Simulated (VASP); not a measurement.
# Te3As5 (Pm-3m) in VASP: further runs, part 2 of 3

VASP 6.6.1. Earlier steps stand in the parts before.

### Step 5. Relaxation of cell and atoms, PBE

This run uses another cell than the first one, of 27.53 Å³/atom, 1.113 times its volume.

File INCAR:

```
SYSTEM = Te3As5
PREC = Accurate
ENCUT = 600
EDIFF = 1E-6
ISMEAR = 0
SIGMA = 0.1
LREAL = .False.
LASPH = .True.
NELM = 60
ALGO = Normal
ISIF = 3
LWAVE = .False.
LCHARG = .False.
GGA = PE
IBRION = 2
NSW = 90
EDIFFG = -0.04
```

File KPOINTS:

```
regular mesh
0
Gamma
  4 4 4
  0 0 0
```

File POSCAR:

```
Te3As5
1.0
    6.0388510700      0.0000000000      0.0000000000
    0.0000000000      6.0388510700      0.0000000000
    0.0000000000      0.0000000000      6.0388510700
Te As
3 5
Direct
    0.5000000000      0.0000000000      0.0000000000
    0.0000000000      0.5000000000      0.0000000000
    0.0000000000      0.0000000000      0.5000000000
    0.0000000000      0.5000000000      0.5000000000
    0.5000000000      0.0000000000      0.5000000000
    0.5000000000      0.5000000000      0.0000000000
    0.0000000000      0.0000000000      0.0000000000
    0.5000000000      0.5000000000      0.5000000000
```

Potentials or basis: VASP PAW PBE potentials, release 64 (Te, As).

The run is started by

```
> cat potpaw_PBE.64/Te/POTCAR potpaw_PBE.64/As/POTCAR > POTCAR
> mpirun -np 1 vasp_std > vasp.out
```

OUTCAR:

```text
SYSTEM = Te3As5
   PREC = Accurate
   ENCUT = 600
   EDIFF = 1E-6
   ISMEAR = 0
   LREAL = .False.
   LASPH = .True.
   NELM = 60
   ISIF = 3
   GGA = PE
   IBRION = 2
   NSW = 90
   EDIFFG = -0.04

 ion  position               nearest neighbor table
   1  0.500  0.000  0.000-   5 3.02   6 3.02   7 3.02   5 3.02   6 3.02   7 3.02
   2  0.000  0.500  0.000-   4 3.02   6 3.02   7 3.02   4 3.02   7 3.02   6 3.02
   3  0.000  0.000  0.500-   4 3.02   5 3.02   7 3.02   7 3.02   4 3.02   5 3.02
   4  0.000  0.500  0.500-   2 3.02   3 3.02   2 3.02   3 3.02
   5  0.500  0.000  0.500-   1 3.02   3 3.02   1 3.02   3 3.02
   6  0.500  0.500  0.000-   1 3.02   2 3.02   1 3.02   2 3.02
   7  0.000  0.000  0.000-   1 3.02   2 3.02   3 3.02   3 3.02   2 3.02   1 3.02
   8  0.500  0.500  0.500-

  LATTYP: Found a simple cubic cell.
 ALAT       =     6.0388510700

  Lattice vectors:

 A1 = (   6.0388510700,   0.0000000000,   0.0000000000)
 A2 = (   0.0000000000,   6.0388510700,   0.0000000000)
 A3 = (   0.0000000000,   0.0000000000,   6.0388510700)

Analysis of symmetry for initial positions (statically):
=====================================================================
 Subroutine PRICEL returns:
 Original cell was already a primitive cell.

 Routine SETGRP: Setting up the symmetry group for a
 simple cubic supercell.

 Subroutine GETGRP returns: Found 48 space group operations
 (whereof 48 operations were pure point group operations)
 out of a pool of 48 trial point group operations.

The static configuration has the point symmetry O_h .

Analysis of symmetry for dynamics (positions and initial velocities):
=====================================================================
 Subroutine PRICEL returns:
 Original cell was already a primitive cell.

 Routine SETGRP: Setting up the symmetry group for a
 simple cubic supercell.

 Subroutine GETGRP returns: Found 48 space group operations
 (whereof 48 operations were pure point group operations)
 out of a pool of 48 trial point group operations.

The dynamic configuration has the point symmetry O_h .

 Subroutine INISYM returns: Found 48 space group operations
 (whereof 48 operations are pure point group operations),
 and found     1 'primitive' translations

----------------------------------------------------------------------------------------

                                     Primitive cell

  volume of cell :     220.2231

  direct lattice vectors                    reciprocal lattice vectors
     6.038851070  0.000000000  0.000000000     0.165594413  0.000000000  0.000000000
     0.000000000  6.038851070  0.000000000     0.000000000  0.165594413  0.000000000
     0.000000000  0.000000000  6.038851070     0.000000000  0.000000000  0.165594413

  length of vectors
     6.038851070  6.038851070  6.038851070     0.165594413  0.165594413  0.165594413

  position of ions in fractional coordinates (direct lattice)
     0.500000000  0.000000000  0.000000000
     0.000000000  0.500000000  0.000000000
     0.000000000  0.000000000  0.500000000
     0.000000000  0.500000000  0.500000000
     0.500000000  0.000000000  0.500000000
     0.500000000  0.500000000  0.000000000
     0.000000000  0.000000000  0.000000000
     0.500000000  0.500000000  0.500000000

  ion indices of the primitive-cell ions
   primitive index   ion index
                 1           1
                 2           2
                 3           3
                 4           4
                 5           5
                 6           6
                 7           7
                 8           8

----------------------------------------------------------------------------------------

 KPOINTS: regular mesh

Automatic generation of k-mesh.
 Grid dimensions read from file:
 generate k-points for:    4    4    4

 Generating k-lattice:

  Cartesian coordinates                     Fractional coordinates (reciprocal lattice)
     0.041398603  0.000000000  0.000000000     0.250000000  0.000000000  0.000000000
     0.000000000  0.041398603  0.000000000     0.000000000  0.250000000  0.000000000
     0.000000000  0.000000000  0.041398603     0.000000000  0.000000000  0.250000000

  Length of vectors
     0.041398603  0.041398603  0.041398603

  Shift w.r.t. Gamma in fractional coordinates (k-lattice)
     0.000000000  0.000000000  0.000000000

 Subroutine IBZKPT returns following result:
 ===========================================

 Found     10 irreducible k-points:

 Following reciprocal coordinates:
            Coordinates               Weight
  0.000000  0.000000  0.000000      1.000000
  0.250000  0.000000  0.000000      6.000000
  0.500000  0.000000  0.000000      3.000000
  0.250000  0.250000  0.000000     12.000000
  0.500000  0.250000  0.000000     12.000000
  0.500000  0.500000  0.000000      3.000000
  0.250000  0.250000  0.250000      8.000000
  0.500000  0.250000  0.250000     12.000000
  0.500000  0.500000  0.250000      6.000000
  0.500000  0.500000  0.500000      1.000000
   k-points           NKPTS =     10   k-points in BZ     NKDIM =     10   number of bands    NBANDS=     26
   number of dos      NEDOS =    301   number of ions     NIONS =      8
   total plane-waves  NPLWV = 110592
   dimension x,y,z NGX =    48 NGY =   48 NGZ =   48
   dimension x,y,z NGXF=    96 NGYF=   96 NGZF=   96
   ions per type =               3   5
   NGX,Y,Z   is equivalent  to a cutoff of  13.21, 13.21, 13.21 a.u.
   NGXF,Y,Z  is equivalent  to a cutoff of  26.43, 26.43, 26.43 a.u.
 SYSTEM =  Te3As5
   PREC   = accura    normal or accurate (medium, high low for compatibility)
   ISTART =      0    job   : 0-new  1-cont  2-samecut
   ICHARG =      2    charge: 1-file 2-atom 10-const
   ISPIN  =      1    spin polarized calculation?
   LNONCOLLINEAR =      F non collinear calculations
   LSORBIT =      F    spin-orbit coupling
   LASPH  =      T    aspherical Exc in radial PAW
   ENCUT  =  600.0 eV  44.10 Ry    6.64 a.u.  12.06 12.06 12.06*2*pi/ulx,y,z
   NELM   =     60;   NELMIN=  2; NELMDL= -5     # of ELM steps
   EDIFF  = 0.1E-05   stopping-criterion for ELM
   LREAL  =      F    real-space projection
   EDIFFG = -.4E-01   stopping-criterion for IOM
   NSW    =     90    number of steps for IOM
   IBRION =      2    ionic relax: 0-MD 1-quasi-New 2-CG
   NFREE  =      1    steps in history (QN), initial steepest desc. (CG)
   ISIF   =      3    stress and relaxation
   ISYM   =      2    0-nonsym 1-usesym 2-fastsym
   POTIM  = 0.5000    time-step for ionic-motion
   TEBEG  =    0.0;   TEEND  =   0.0 temperature during run
   PSTRESS=    0.0 pullay stress
   NELECT =      43.0000    total number of electrons
   NUPDOWN=      -1.0000    fix difference up-down
   EMIN   =  10.00;   EMAX   =-10.00  energy-range for DOS
   EFERMI =   0.00;   METHOD = LEGACY
   ISMEAR =     0;   SIGMA  =   0.10  broadening in eV -4-tet -1-fermi 0-gaus
   EFERMI_NEDOS =   21; number of points for ismear=-14 and -15
   IALGO  =     38    algorithm
   IMIX   =      4    mixing-type and parameters
     AMIX     =   0.40;   BMIX     =  1.00
     AMIX_MAG =   1.60;   BMIX_MAG =  1.00
  volume/ion in A,a.u.               =      27.53       185.77
  Fermi-wavevector in a.u.,A,eV,Ry     =   0.949752  1.794770 12.272835  0.902028
  Thomas-Fermi vector in A             =   2.078064
   LORBIT       =      0    0 simple, 1 ext, 2 COOP (PROOUT), +10 PAW based schemes
   GGA     = PE    functional components
   LHFCALC =     F    Hartree Fock is set to
   AEXX    =    0.0000 exact exchange contribution
   IVDW    =     0    specifies the selected vdW correction
   LEPSILON=     F    determine dielectric tensor
   LRPA    =     F    only Hartree local field effects (RPA)
 conjugate gradient relaxation of ions
 non-spin polarized calculation
 Gauss-broadening in eV      SIGMA  =   0.10
  energy-cutoff  :      600.00
  volume of cell :      220.22
 maximum number of plane-waves:      7400
   NGX = 25   NGY = 25   NGZ = 25

--------------------------------------- Ionic step        1  -------------------------------------------

 number of electron      43.0000009 magnetization

 Free energy of the ion-electron system (eV)
  ---------------------------------------------------
  ext. energy  EPLUGINS =         0.00000000
  ---------------------------------------------------
  free energy    TOTEN  =       -31.40889200 eV

  energy without entropy =      -31.39272591  energy(sigma->0) =      -31.40080895

 E-fermi :   4.9283     XC(G=0):  -9.4233

 val. band max:        4.9282805260   @ k =   0.5000   0.5000   0.0000
 cond. band min:       4.9604605301   @ k =   0.5000   0.5000   0.2500
 fundamental gap:      0.0321800040
 Fermi energy:         4.9283468207

 k-point     1 :       0.0000    0.0000    0.0000
  band No.  band energies     occupation
      1      -8.5270      2.00000
      2      -6.6088      2.00000
      3      -6.6088      2.00000
      4      -6.0970      2.00000
      5      -4.3414      2.00000
      6      -4.3414      2.00000
[... 657 lines left out ...]
  energy  without entropy=      -31.7790992358  energy(sigma->0) =      -31.78396759

--------------------------------------- Ionic step        3  -------------------------------------------

 number of electron      43.0000004 magnetization

 Free energy of the ion-electron system (eV)
  ---------------------------------------------------
  ext. energy  EPLUGINS =         0.00000000
  ---------------------------------------------------
  free energy    TOTEN  =       -31.83748654 eV

  energy without entropy =      -31.82543822  energy(sigma->0) =      -31.83146238

 E-fermi :   6.2350     XC(G=0):  -9.8817

 val. band max:        6.1539822890   @ k =   0.5000   0.5000   0.0000
 cond. band min:       6.2504172446   @ k =   0.5000   0.5000   0.2500
 fundamental gap:      0.0964349557
 Fermi energy:         6.2350066677

 k-point     1 :       0.0000    0.0000    0.0000
  band No.  band energies     occupation
      1      -8.1242      2.00000
      2      -5.8256      2.00000
      3      -5.8256      2.00000
      4      -5.2555      2.00000
      5      -3.1147      2.00000
      6      -3.1147      2.00000
[... 314 lines left out ...]
  FREE ENERGIE OF THE ION-ELECTRON SYSTEM (eV)
  ---------------------------------------------------
  free  energy   TOTEN  =       -31.8374865446 eV

  energy  without entropy=      -31.8254382183  energy(sigma->0) =      -31.83146238

 reached required accuracy - stopping structural energy minimisation
```

It took 3.4 min on 1 thread of Intel Xeon 6975P-C, shared host; peak memory 0.37 GiB.

Results:

| Item | Value |
| --- | --- |
| Free energy | -31.8375 eV |
| Relaxed volume | 24.73 Å³/atom |
| Relaxed cell | a = 5.827 Å, b = 5.827 Å, c = 5.827 Å, α = 90.00°, β = 90.00°, γ = 90.00° |
| Space group after relaxing (to 0.05 Å) | Pm-3m (No. 221) |
| Energy gained by relaxing | 53.6 meV/atom |
| Ionic steps | 3 |
| Pressure after relaxing | 0.0 GPa |

The path:
```
step  energy change (eV)  largest force (eV/Å)  pressure (GPa)  volume (Å³)
   1              0.0000                0.0000           -5.55       220.22
   2             -0.3799                0.0000            2.44       191.23
   3             -0.4286                0.0000            0.01       197.81
```

Final structure:
```yaml
crystal:
  lattice:
    - [5.82664, 0.00000, 0.00000]
    - [0.00000, 5.82664, 0.00000]
    - [0.00000, 0.00000, 5.82664]
  atoms:
    - { symbol: Te, position: [0.50000, 0.00000, 0.00000] }
    - { symbol: Te, position: [0.00000, 0.50000, 0.00000] }
    - { symbol: Te, position: [0.00000, 0.00000, 0.50000] }
    - { symbol: As, position: [0.00000, 0.50000, 0.50000] }
    - { symbol: As, position: [0.50000, 0.00000, 0.50000] }
    - { symbol: As, position: [0.50000, 0.50000, 0.00000] }
    - { symbol: As, position: [0.00000, 0.00000, 0.00000] }
    - { symbol: As, position: [0.50000, 0.50000, 0.50000] }
```

Levels at points of the mesh, in eV from the Fermi level:
| k point | band 18 | band 19 | band 20 | band 21 | band 22 | band 23 | band 24 | band 25 | band 26 |
| --- | --- | --- | --- | --- | --- | --- | --- | --- | --- |
| (0.00, 0.00, 0.00) | -2.31 | -2.31 | -2.31 | 2.28 | 2.28 | 2.28 | 2.67 | 2.67 | 2.67 |
| (0.50, 0.00, 0.00) | -2.73 | -1.01 | -0.54 | -0.45 | -0.41 | 1.42 | 1.54 | 3.36 | 3.36 |
| (0.50, 0.50, 0.00) | -1.88 | -1.51 | -1.51 | -0.25 | -0.08 | -0.08 | 0.04 | 0.50 | 0.61 |
| (0.50, 0.50, 0.50) | -1.23 | -1.23 | -1.20 | -1.20 | -1.20 | -1.15 | -0.78 | -0.78 | -0.55 |

Caveat: the bands computed are all filled at some k points, so no gap is given; spin-orbit coupling is left out, which moves the levels of the heavy elements.

[end of part 2 of 3]

A second look at the settings:

There is a warning in the output of one of the VASP runs behind these results (Te3As5, PBE, 4×4×4 mesh):

```
Your highest band is occupied at some k-points! Unless you are
performing a calculation for an insulator or semiconductor, without
unoccupied bands, you have included TOO FEW BANDS!! Please increase
the parameter NBANDS in file INCAR to ensure that the highest band
is unoccupied at all k-points. It is always recommended to include
a few unoccupied bands to accelerate the convergence of
molecular-dynamics runs (even for insulators or semiconductors),
since the presence of unoccupied bands improves wavefunction
prediction and helps to suppress 'band-crossings'.
```

With 26 bands the highest one wasn't always empty. A run without an empty band can't tell whether further states should be occupied, and if they should, its results are off.

So the calculation was run again with this line in the INCAR, all else as before:

```
NBANDS = 37
```

The warning no longer appears.

|  | first run | second run |
| --- | --- | --- |
| energy per atom, σ → 0 (eV) | -3.9789 | -3.9876 |
| relaxed volume per atom (Å³) | 24.73 | 24.73 |
| relaxed length of the first cell vector (Å) | 5.827 | 5.827 |

With the change the energy per atom falls by 0.0087 eV. As far as this setting goes, the second run's values are the better ones. But the second run ends far from its input cell, whose plane waves it kept, so it should be relaxed again from there. The other settings and the input cell are as before, and weren't tested.

Both runs used VASP 6.6.1, the later one in a build with local bug fixes that don't change this comparison. The second took 224 s on one core of an Intel Xeon Platinum 8375C, on a shared host.
